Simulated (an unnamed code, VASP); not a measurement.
# SnTeS in two plane-wave programs

Aim: how closely do two programs agree when they are given the same cell, functional and k mesh? The cell is taken from a series of runs on this material, whose earlier steps may have relaxed, scaled, displaced or heated it; both programs get it as it stands.

Program: the unnamed code. Level of theory: plane waves, with VASP 6.6.1 beside it; PBE. Results are calculated unless marked as measured.

## Step 1: Starting point

The cell holds 3 atoms: 1 Sn, 1 S and 1 Te. Its edges and angles: a = 3.817 Å, b = 3.876 Å, c = 30.000 Å, α = 90.0°, β = 90.0°, γ = 119.5°. Vacuum lies along c.

## Step 2: unnamed code: zone-centre phonons, PBE, pair 1

The unnamed code runs on its PAW soft_1 files.

Second derivatives magnify differences that forces hide, and they need a tight electronic threshold.

Contents of input.yaml:

```yaml
crystal:
  lattice:
    - [3.817189417, 0.0, 0.0]
    - [-1.9085947085, 3.3732479654, 0.0]
    - [0.0, 0.0, 30.0]
  atoms:
    - { symbol: Sn, position: [-0.001338366, -0.0026767321, 0.3376721917] }
    - { symbol: S, position: [0.3323315235, 0.664663047, 0.3853500248] }
    - { symbol: Te, position: [0.6690068426, 0.3380136851, 0.2736444501] }
  periodic: [true, true, false]
kpoints:
  mp_grid: { grid: [12, 12, 1] }
hamiltonian:
  xc: pbe
  pseudopotentials: { kind: paw, paw: { folder: soft_1 } }
scf:
  occupations: { method: methfessel_paxton, width: 0.2 }
output:
  eigenvalues: true
phonons:
  method: dfpt
```

Launch:

```
> dft run input.yaml --threads 8 --pin off --max-ram 16384MiB --backend cpu --events-out ev --progress --plain --runs-dir out
```

Numbers of over 12 decimals in the logs are rounded to 6 here.

Log:

```text
zone centre: on kpoints.mp_grid the ground state, and the responses unless they are solved on pairs of k-points, stand on 43 of the mesh's 144 k-points, reduced under 2 symmetry operations, with k and −k counted as one. Each operation leaves every solved displacement unchanged or reverses it
Engine: dft, aarch64-unknown-linux-gnu
Pseudopotentials: kind: paw
Pseudopotential: Sn, paw, valence charge 14, recommended cutoff 420 eV (normal), soft_1/Sn.paw
Pseudopotential: S, paw, valence charge 6, recommended cutoff 420 eV (normal), soft_1/S.paw
Pseudopotential: Te, paw, valence charge 16, recommended cutoff 420 eV (normal), soft_1/Te.paw
Functional definition: PBE
  parameter kappa = 0.804
  parameter beta = 0.066725
  exchange = pbe_x(kappa = kappa, mu = beta*pi^2/3)
  correlation = pbe_c(beta = beta)
Crystal: 3 atoms, lattice volume = 386.290 Å³
Basis set: ecut = 420 eV, 7585 PW (Γ), exchange–correlation on 54×54×432 points (8 copies of the dense FFT grid, shifted against one another)
Bands: 22, of which v1, the nominal top of the filled ones, is band 18 counted from 1 (17 counted from 0)
Symmetry: 2 space group operations
k-points: 43 of 144 (time reversal used)
Non-local potential: Sn, projectors of the file, l = 0: 2, l = 1: 2, l = 2: 2, l = 3: 1
Non-local potential: S, projectors of the file, l = 0: 2, l = 1: 2, l = 2: 1
Non-local potential: Te, projectors of the file, l = 0: 2, l = 1: 2, l = 2: 2, l = 3: 1
PAW form: soft (Blöchl's): semilocal exchange-correlation on the pseudo side does not see the compensation charge
PAW one-centre angular grid: Sn, 590 points (default); XC on 64 Gauss nodes
PAW one-centre angular grid: S, 110 points (default); XC on 64 Gauss nodes
PAW one-centre angular grid: Te, 590 points (default); XC on 64 Gauss nodes
Initial density: superposition of atomic densities (neutral atoms: chi_scale 0, normalization atom)
Initial wavefunctions: pseudopotential atomic-orbital guess
Functional: x = pbe(κ = 0.804, μ = 0.219515), c = pbe(β = 0.066725)
SCF iter   1: F=—  HF=-13907.161461 eV  |F-HF|=—  |Δ(HF+E_count)|=         —  Δρ=1.37e-2  dr2=1.60e0  ethr=3.10e-3  ⟨swp⟩=14.4  Hψ=7788  notcnv=0
preconditioner: auto → LDOS  [metal: Δε(μ)=0.008 eV  Ē_g=8.859 eV  σ=0.200 eV  W_gap=0.04  n_scr=16 (ndim 8)  ℏωp=7.6 eV  f_vac=0.751  D(μ)=1.27/eV (n_scr^D=6)  β→1.0]
SCF iter   2: F=—  HF=-13906.931152 eV  |F-HF|=—  |Δ(HF+E_count)|=   2.30e-1  S|Δr|=    0.00e0  Δρ=7.75e-3  dr2=6.75e-1  ethr=3.10e-3  ⟨swp⟩=5.0  Hψ=2574  notcnv=0
SCF iter   3: F=—  HF=-13906.837393 eV  |F-HF|=—  |Δ(HF+E_count)|=   9.38e-2  S|Δr|=    0.00e0  Δρ=1.43e-3  dr2=2.00e-2  ethr=1.87e-3  ⟨swp⟩=3.0  Hψ=1757  notcnv=0
SCF iter   4: F=—  HF=-13906.835674 eV  |F-HF|=—  |Δ(HF+E_count)|=   1.72e-3  S|Δr|=    0.00e0  Δρ=3.67e-4  dr2=1.50e-3  ethr=5.56e-5  ⟨swp⟩=3.1  Hψ=1936  notcnv=0
SCF iter   5: F=—  HF=-13906.835614 eV  |F-HF|=—  |Δ(HF+E_count)|=   5.99e-5  S|Δr|=    0.00e0  Δρ=1.29e-4  dr2=7.38e-5  ethr=4.17e-6  ⟨swp⟩=2.8  Hψ=1767  notcnv=0
SCF iter   6: F=—  HF=-13906.835623 eV  |F-HF|=—  |Δ(HF+E_count)|=   8.37e-6  S|Δr|=    0.00e0  Δρ=3.25e-5  dr2=1.11e-5  ethr=2.05e-7  ⟨swp⟩=3.2  Hψ=1956  notcnv=0
SCF iter   7: F=—  HF=-13906.835630 eV  |F-HF|=—  |Δ(HF+E_count)|=   7.00e-6  S|Δr|=    0.00e0  Δρ=8.44e-6  dr2=4.92e-7  ethr=3.09e-8  ⟨swp⟩=3.0  Hψ=1516  notcnv=0
SCF iter   8: F=—  HF=-13906.835679 eV  |F-HF|=—  |Δ(HF+E_count)|=   4.89e-5  S|Δr|=    0.00e0  Δρ=2.53e-6  dr2=2.75e-8  ethr=1.37e-9  ⟨swp⟩=3.3  Hψ=2021  notcnv=0
SCF iter   9: F=—  HF=-13906.835679 eV  |F-HF|=—  |Δ(HF+E_count)|=   8.30e-8  S|Δr|=    0.00e0  Δρ=8.45e-7  dr2=3.55e-9  ethr=7.65e-11  ⟨swp⟩=3.1  Hψ=1901  notcnv=0
SCF iter  10: F=—  HF=-13906.835679 eV  |F-HF|=—  |Δ(HF+E_count)|=   2.77e-9  S|Δr|=    0.00e0  Δρ=1.96e-7  dr2=1.40e-10  ethr=9.85e-12  ⟨swp⟩=3.1  Hψ=1881  notcnv=0
SCF iter  11: F=—  HF=-13906.835679 eV  |F-HF|=—  |Δ(HF+E_count)|=   4.11e-9  S|Δr|=    0.00e0  Δρ=5.90e-8  dr2=1.41e-11  ethr=1.00e-12  ⟨swp⟩=2.9  Hψ=2032  notcnv=0
SCF iter  12: F=-13906.835679 eV  HF=-13906.835679 eV  |F-HF|=1.89e-10  |Δ(HF+E_count)|=  3.97e-10  S|Δr|=    0.00e0  Δρ=2.04e-8  dr2=9.01e-13  ethr=1.00e-12  ⟨swp⟩=14.0  Hψ=7206  notcnv=0
SCF 1 converged in 12 iterations: F = -13906.835679 eV  dr2 = 9.01e-13
  greatest PAW one-centre occupation: 0.998 electrons in one spin orbital (limit 2), on the Te atom at site 2 (counted from 0), in its partial waves of l = 2
DFPT response loops at Γ: preconditioner auto → none (partly filled bands, converged f_vac=0.757); β = 0.50; Broyden in place of MSR1
SCF converged after 12 iterations
Stability not checked: this state was not tested for a lower state beside it, because cold or Methfessel-Paxton smearing, or corrected tetrahedra, fill the levels in a way that the test cannot read (fill_not_monotonic; see scf.lower_state_search)
Free energy (F): -13906.835679 eV
Harris-Foulkes:  -13906.835679 eV  (|F-HF|=1.89e-10)
Internal energy: -13906.835050 eV  (E = F + TS)
E sigma→0 (E₀):  -13906.835522 eV
Entropy (-TS):   -0.000629 eV (-0.210 meV/atom)
Fermi energy:    -5.128263 eV
--- Per-component energies (eV) ---
  E_band       = -854.907561
  E_kinetic    = 444.041724
  E_local      = -56790.796911  (includes V_loc(G=0)·N_el)
  E_nonlocal   = 245.336370
  E_hartree    = 28120.043513
  E_xc         = -335.489698
  E_vxc        = -262.615734  (∫ρ·V_xc dr)
  E_paw        = -9650.485980  (= ΣΔE_a)
  E_vpaw       = -730.960422  (= ΣTr[D̂ρ^β])
  E_aug_tail   = 0.000388  (compensation charges beyond the density's cutoff)
  E_ewald      = 24060.515543
  E_smearing   = -0.000629  (= −TS)
  E_closure    = -0.000000  (closes the sum)
  Σ components = -13906.835679   (vs F -13906.835679, Δ=0.00e0)
--- Band table (eV; the first three rows and the last of 43) ---
  k-point 0: bands = [... 14 lower, -7.0467, -6.9917, -4.9396, -4.7477, -4.6318, -2.1547 (-2.1547°), -1.4942, -1.3702]
  k-point 1: bands = [... 14 lower, -7.1782, -7.0838, -5.5531, -4.8369, -4.2879, -1.8620 (-1.8620°), -1.5677, -1.2204]
  k-point 2: bands = [... 14 lower, -7.3182, -7.1429, -6.5579, -5.0522, -3.9712, -2.1022, -0.9618, -0.8829]
  k-point 42: bands = [... 14 lower, -9.1820, -8.2201, -7.1845, -6.4520, -4.4029, -1.5467, -0.8931, -0.3783]
  ° read free of the cell's end (the report's vacuum.weakly_bound_levels)
--- Phonons (Γ-DFPT): 9 representative perturbations + reference, on 43 of 144 k-points (Σ response iterations 38) ---
  k mesh reduced under 2 symmetry operations, with k and −k counted as one. Each operation leaves every solved displacement unchanged or reverses it
  ASR residual: 2.678e-5 → 0.000e0 eV/Å²; symmetrization residual: 1.021e-5 eV/Å²
  ASR residual per site (eV/Å²): 2.68e-5 2.38e-5 2.34e-5
  Γ frequencies (cm⁻¹): 0.00 0.00 0.00 80.87 84.58 135.99 160.73 171.17 290.27
  non-analytic LO–TO correction: not included (Born effective charges unavailable; polar crystals: no LO–TO splitting at Γ)
```

Run time: 1.8 min. Hardware: 8 threads of Arm Neoverse N1, shared host; peak memory 1.8 GiB.

In the SCF lines HF is the Harris–Foulkes energy and dr2 the Hartree energy of the density residual, in eV; the loop may stop once dr2 is under the threshold and the program's other checks hold. Hψ counts applications of the Hamiltonian.

(Continued in part 2 of 3.)

[Lines on the potential files, build, host, timing and source positions are cut from VASP's logs without a mark.]

[Logs are printed without paths, hosts, clocks, repeated set-up lines and the standing remarks that a program may print on its own settings, such as how far it seeks lower states.]

[Hosts, paths, dates, database ids (printed as entryN), source tags and the programs' standing remarks are cut or masked in the printed files.]

[VASP runs that did not converge can be left out without a line of their own.]
